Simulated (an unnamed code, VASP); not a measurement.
# Zn (0001) in two plane-wave programs, part 2 of 2

Aim: how closely do two programs agree when they are given the same cell, functional and k mesh? The cell is taken from a series of runs on this material, whose earlier steps may have relaxed, scaled, displaced or heated it; both programs get it as it stands.

VASP 6.6.1 and the unnamed code.

So far: The structure; the unnamed code: single point, LDA; VASP: single point, LDA; Comparison.

### 5. VASP: single point, PBEsol

Level of this step: PBEsol; plane waves and PAW (Zn) (VASP).

With cell and atoms fixed, the geometry can't cause a difference; cores, projectors, grids and the points listed under the comparison can.

INCAR reads:

```
SYSTEM = Zn
PREC = Accurate
ENCUT = 400
EDIFF = 1E-06
NELM = 120
ISMEAR = -1
SIGMA = 0.1
LREAL = .FALSE.
ALGO = Normal
GGA = PS
NBANDS = 52
LORBIT = 11
LWAVE = .FALSE.
LCHARG = .FALSE.
ISIF = 2
LDIPOL = .TRUE.
IDIPOL = 3
DIPOL = 0.5 0.5 0.5
LVHAR = .TRUE.
LASPH = .TRUE.
GGA_COMPAT = .FALSE.
NELMDL = -8
KPAR = 2
```

POSCAR reads:

```
Zn
1.0
    2.6600000000      0.0000000000      0.0000000000
    1.3300000000      2.3036275741      0.0000000000
    0.0000000000      0.0000000000     32.8108800000
Zn
7
Direct
    0.0000000000      0.0000000000      0.2742992568
    0.6666666667      0.6666666667      0.3495328379
    0.0000000000      0.0000000000      0.4247664189
    0.6666666667      0.6666666667      0.5000000000
    0.0000000000      0.0000000000      0.5752335811
    0.6666666667      0.6666666667      0.6504671621
    0.0000000000      0.0000000000      0.7257007432
```

KPOINTS reads:

```
Automatic mesh
0
Gamma
18 18 1
0 0 0
```

The projector-augmented-wave data sets are Zn (PBE family, release 64).

Command:

```console
mpirun -np 2 vasp_std
```

Numbers of over 12 decimals in the logs are rounded to 6 here.

Log:

```text
[banner, memory and clock lines left out]
running    2 mpi-ranks, on    1 nodes
[...]
[... a notice as in an earlier step ...]

 LDA part: xc-table for (Slater+PW92), standard interpolation
 POSCAR, INCAR and KPOINTS ok, starting setup
[...]
entering main loop
       N       E                     dE             d eps       ncg     rms          rms(c)
DAV:   1     0.542401261446E+03    0.54240E+03   -0.35760E+04  3888   0.178E+03
DAV:   2     0.424511648262E+02   -0.49995E+03   -0.48557E+03  3848   0.406E+02
DAV:   3    -0.104141933902E+02   -0.52865E+02   -0.52270E+02  4120   0.147E+02
DAV:   4    -0.116016830282E+02   -0.11875E+01   -0.11845E+01  4188   0.242E+01
[...]
DAV:  25    -0.106268234514E+02   -0.31209E-05   -0.47927E-07  2368   0.143E-02    0.896E-04
DAV:  26    -0.106268247449E+02   -0.12935E-05   -0.23883E-07  2344   0.107E-02    0.896E-04
DAV:  27    -0.106268250529E+02   -0.30802E-06   -0.46301E-08  2368   0.346E-03
   1 F= -.10626825E+02 E0= -.10605427E+02  d E =-.427953E-01
```

OUTCAR, selected parts (step 5):

```text
  Total       -5.1432298     -5.1432298     -2.1459987      0.0000000     -0.0000000      0.0000000
  in kB      -40.9859239    -40.9859239    -17.1012655      0.0000000     -0.0000000      0.0000000
  external PRESSURE =     -33.0243711 kB  Pullay stress =       0.0000000 kB

 POSITION                                       TOTAL-FORCE (eV/Angst)
 -----------------------------------------------------------------------------------
      0.00000      0.00000      9.00000         0.000000     -0.000000      0.108197
      2.66000      1.53575     11.46848        -0.000000      0.000000      0.033503
      0.00000      0.00000     13.93696        -0.000000     -0.000000     -0.042190
      2.66000      1.53575     16.40544        -0.000000      0.000000      0.000000
      0.00000      0.00000     18.87392        -0.000000     -0.000000      0.042190
      2.66000      1.53575     21.34240        -0.000000     -0.000000     -0.033503
      0.00000      0.00000     23.81088         0.000000      0.000000     -0.108197
 -----------------------------------------------------------------------------------
    total drift:                                0.000000      0.000000     -0.000000

  FREE ENERGIE OF THE ION-ELECTRON SYSTEM (eV)
  ---------------------------------------------------
  free  energy   TOTEN  =       -10.6268250529 eV

  energy  without entropy=      -10.5840297119  energy(sigma->0) =      -10.60542738

[... 2 parts as in an earlier step ...]

[... 1 further part left out ...]
[key lines of the parts left out:]
E-fermi :  -0.4699
```

### 6. The unnamed code: single point, PBEsol

The same cell, functional, mesh and smearing now go to the unnamed code, which takes its cutoff from its data sets.

The cell is taken from a series of runs on this material, whose earlier steps may have relaxed, scaled, displaced or heated it; both programs get it as it stands.

input.yaml reads:

```yaml
crystal:
  lattice:
    - [2.66, 0.0, 0.0]
    - [1.33, 2.3036275741, 0.0]
    - [0.0, 0.0, 32.81088]
  atoms:
    - { symbol: Zn, position: [0.0, 0.0, 0.2742992568] }
    - { symbol: Zn, position: [0.6666666667, 0.6666666667, 0.3495328379] }
    - { symbol: Zn, position: [0.0, 0.0, 0.4247664189] }
    - { symbol: Zn, position: [0.6666666667, 0.6666666667, 0.5] }
    - { symbol: Zn, position: [0.0, 0.0, 0.5752335811] }
    - { symbol: Zn, position: [0.6666666667, 0.6666666667, 0.6504671621] }
    - { symbol: Zn, position: [0.0, 0.0, 0.7257007432] }
kpoints:
  mp_grid: { grid: [18, 18, 1] }
hamiltonian:
  xc: pbesol
scf:
  occupations: { method: fermi_dirac, width: 0.1 }
  convergence: { dr2_threshold: 1.0e-09 }
efield:
  axis: 3
  dipole_correction: true
  ramp_position: 0.97
  ramp_width: 0.06
output:
  write_potential: true
  write_density: true
  volumetric_format: npy
```

Command:

```console
dft run input.yaml --threads 4 --pin off --max-ram 6144MiB --backend cpu --events-out ev --progress --plain --runs-dir out
```

Log:

```text
[...]
Crystal: 7 atoms, lattice volume = 201.054 Å³
Basis set: ecut = 420 eV, 3991 PW (Γ)
Bands: 51, of which v1, the nominal top of the filled ones, is band 42 counted from 1 (41 counted from 0)
Symmetry: 6 space group operations
k-points: 37 of 324 (time reversal used)
[...]
k-point 1: bands = [... 38 lower, -3.1384, -2.8201, -1.7364, -0.2517, 1.0185, 2.9380, 4.8257, 6.6043, ... 5 higher]
  k-point 2: bands = [... 38 lower, -3.1172, -2.5534, -1.4711, -0.0411, 1.3799, 3.2171, 5.0886, 6.8578, ... 5 higher]
  k-point 36: bands = [... 38 lower, 4.1447, 4.2012, 4.4205, 4.4962, 4.8856, 5.0138, 5.1079, 5.7611, ... 5 higher]
[key lines of the parts left out:]
SCF converged after 10 iterations
Free energy (F): -22965.857906 eV
Fermi energy:    3.730397 eV
Dipole field:    D = 0.000000 V/Å  (p = 0.000000 e·Å, saw-weighted, corrected)
Work function:   Φ+ = 4.2521 eV   Φ− = 4.2521 eV
```

Run time: 37 s. Hardware: 4 threads of Arm Neoverse N1, shared host.

### 7. Side by side

What differs besides the data sets and the points named for the pairs above, as far as they apply: the unnamed code makes its cores anew for this functional, VASP keeps those of its PBE data sets. Total energies have different zeros and are not compared.

The two programs side by side:

```tsv
quantity	unnamed code	VASP	difference
work function, lower of the two faces (eV)	4.25	4.25	0.00
work function, higher of the two faces (eV)	4.25	4.25	0.00
```

Where the cell holds vacuum, a pressure given here is an average over it and none of the material.

### 8. The unnamed code: single point, RPBE

A single point takes one fixed geometry, so differences don't come from the geometry; what else differs is listed under the comparison.

The cell is taken from a series of runs on this material, whose earlier steps may have relaxed, scaled, displaced or heated it; both programs get it as it stands.

Changes to input.yaml since step 6:

```diff
@@ -16,3 +16,3 @@
 hamiltonian:
-  xc: pbesol
+  xc: rpbe
 scf:
```

Log:

```text
[...]
Crystal: 7 atoms, lattice volume = 201.054 Å³
Basis set: ecut = 420 eV, 3991 PW (Γ)
Bands: 51, of which v1, the nominal top of the filled ones, is band 42 counted from 1 (41 counted from 0)
Symmetry: 6 space group operations
k-points: 37 of 324 (time reversal used)
[...]
k-point 0: bands = [... 38 lower, -2.8733, -2.6706, -1.5446, -0.0261, 1.1810, 3.1418, 5.0245, 6.7091, ... 5 higher]
  k-point 1: bands = [... 38 lower, -2.8757, -2.5401, -1.4466, 0.0456, 1.3051, 3.2346, 5.1122, 6.7938, ... 5 higher]
  k-point 2: bands = [... 38 lower, -2.8528, -2.2724, -1.1803, 0.2578, 1.6656, 3.5133, 5.3748, 7.0478, ... 5 higher]
  k-point 36: bands = [... 38 lower, 4.4520, 4.5070, 4.6969, 4.7922, 5.1982, 5.2924, 5.4022, 6.0425, ... 5 higher]
[key lines of the parts left out:]
SCF converged after 9 iterations
Free energy (F): -23270.925912 eV
Fermi energy:    4.024903 eV
Dipole field:    D = -0.000001 V/Å  (p = -0.000001 e·Å, saw-weighted, corrected)
Work function:   Φ+ = 4.0003 eV   Φ− = 4.0002 eV
```

The job ended after 35 s (4 threads of Arm Neoverse N1, shared host).

### 9. VASP: single point, RPBE

The same cell, functional, mesh and smearing now go to VASP, with its own data sets.

Changes to INCAR since step 5:

```diff
@@ -9,3 +9,3 @@
 ALGO = Normal
-GGA = PS
+GGA = RP
 NBANDS = 52
```

POSCAR is that of step 5.

KPOINTS is that of step 5.

Command:

```console
mpirun -np 2 vasp_std
```

Log:

```text
[... set-up lines as in an earlier step ...]
 entering main loop
       N       E                     dE             d eps       ncg     rms          rms(c)
DAV:   1     0.544793672770E+03    0.54479E+03   -0.35836E+04  3888   0.178E+03
DAV:   2     0.476022808022E+02   -0.49719E+03   -0.48276E+03  3856   0.407E+02
DAV:   3    -0.438062601570E+01   -0.51983E+02   -0.51400E+02  4124   0.145E+02
DAV:   4    -0.553577689497E+01   -0.11552E+01   -0.11525E+01  4176   0.238E+01
[...]
DAV:  24    -0.502809038177E+01   -0.33855E-05   -0.39557E-07  2416   0.112E-02    0.827E-04
DAV:  25    -0.502809194891E+01   -0.15671E-05   -0.19625E-07  2352   0.568E-03    0.298E-04
DAV:  26    -0.502809275446E+01   -0.80555E-06   -0.71373E-08  2348   0.338E-03
   1 F= -.50280928E+01 E0= -.50065539E+01  d E =-.430777E-01
```

Hardware: 2 MPI ranks of Intel Xeon Platinum 8488C (Sapphire Rapids), shared host.

OUTCAR, selected parts (step 9):

```text
  Total        0.7463369      0.7463369      1.8092427      0.0000000      0.0000000      0.0000000
  in kB        5.9474896      5.9474896     14.4176882      0.0000000      0.0000000      0.0000000
  external PRESSURE =       8.7708891 kB  Pullay stress =       0.0000000 kB

 POSITION                                       TOTAL-FORCE (eV/Angst)
 -----------------------------------------------------------------------------------
      0.00000      0.00000      9.00000        -0.000000     -0.000000     -0.158099
      2.66000      1.53575     11.46848         0.000000     -0.000000      0.033984
      0.00000      0.00000     13.93696         0.000000      0.000000     -0.042358
      2.66000      1.53575     16.40544         0.000000      0.000000      0.000000
      0.00000      0.00000     18.87392         0.000000      0.000000      0.042358
      2.66000      1.53575     21.34240         0.000000      0.000000     -0.033984
      0.00000      0.00000     23.81088        -0.000000     -0.000000      0.158099
 -----------------------------------------------------------------------------------
    total drift:                                0.000000      0.000000     -0.000000

  FREE ENERGIE OF THE ION-ELECTRON SYSTEM (eV)
  ---------------------------------------------------
  free  energy   TOTEN  =        -5.0280927545 eV

  energy  without entropy=       -4.9850150526  energy(sigma->0) =       -5.00655390

[... 2 parts as in an earlier step ...]

[... 1 further part left out ...]
[key lines of the parts left out:]
E-fermi :  -0.1762
```

### 10. Comparison

Both answers:

```tsv
quantity	unnamed code	VASP	difference
work function, lower of the two faces (eV)	4.00	4.00	0.00
work function, higher of the two faces (eV)	4.00	4.00	0.00
```

Where the cell holds vacuum, a pressure given here is an average over it and none of the material.

### 11. Summary of results

```
difference in work function, lower of the two faces (single point, LDA)    : -3.6e-4 eV
difference in work function, lower of the two faces (single point, PBEsol) : -0.0018 eV
difference in work function, lower of the two faces (single point, RPBE)   : -0.0020 eV
```

The difference in work function, lower of the two faces is -3.6e-4 eV (single point, LDA). VASP runs on this material, other cells and data sets included, that failed, at least at their first try: single point, r2SCAN (not converged). 2 further pairs of this series are not shown here. How closely two codes agree says nothing of how well the functional describes the real material.

[Lines on the potential files, build, host, timing and source positions are cut from VASP's logs without a mark.]

[Logs are printed without paths, hosts, clocks, repeated set-up lines and the standing remarks that a program may print on its own settings, such as how far it seeks lower states.]

[Hosts, paths, dates, database ids (printed as entryN), source tags and the programs' standing remarks are cut or masked in the printed files.]

[VASP runs that did not converge can be left out without a line of their own.]
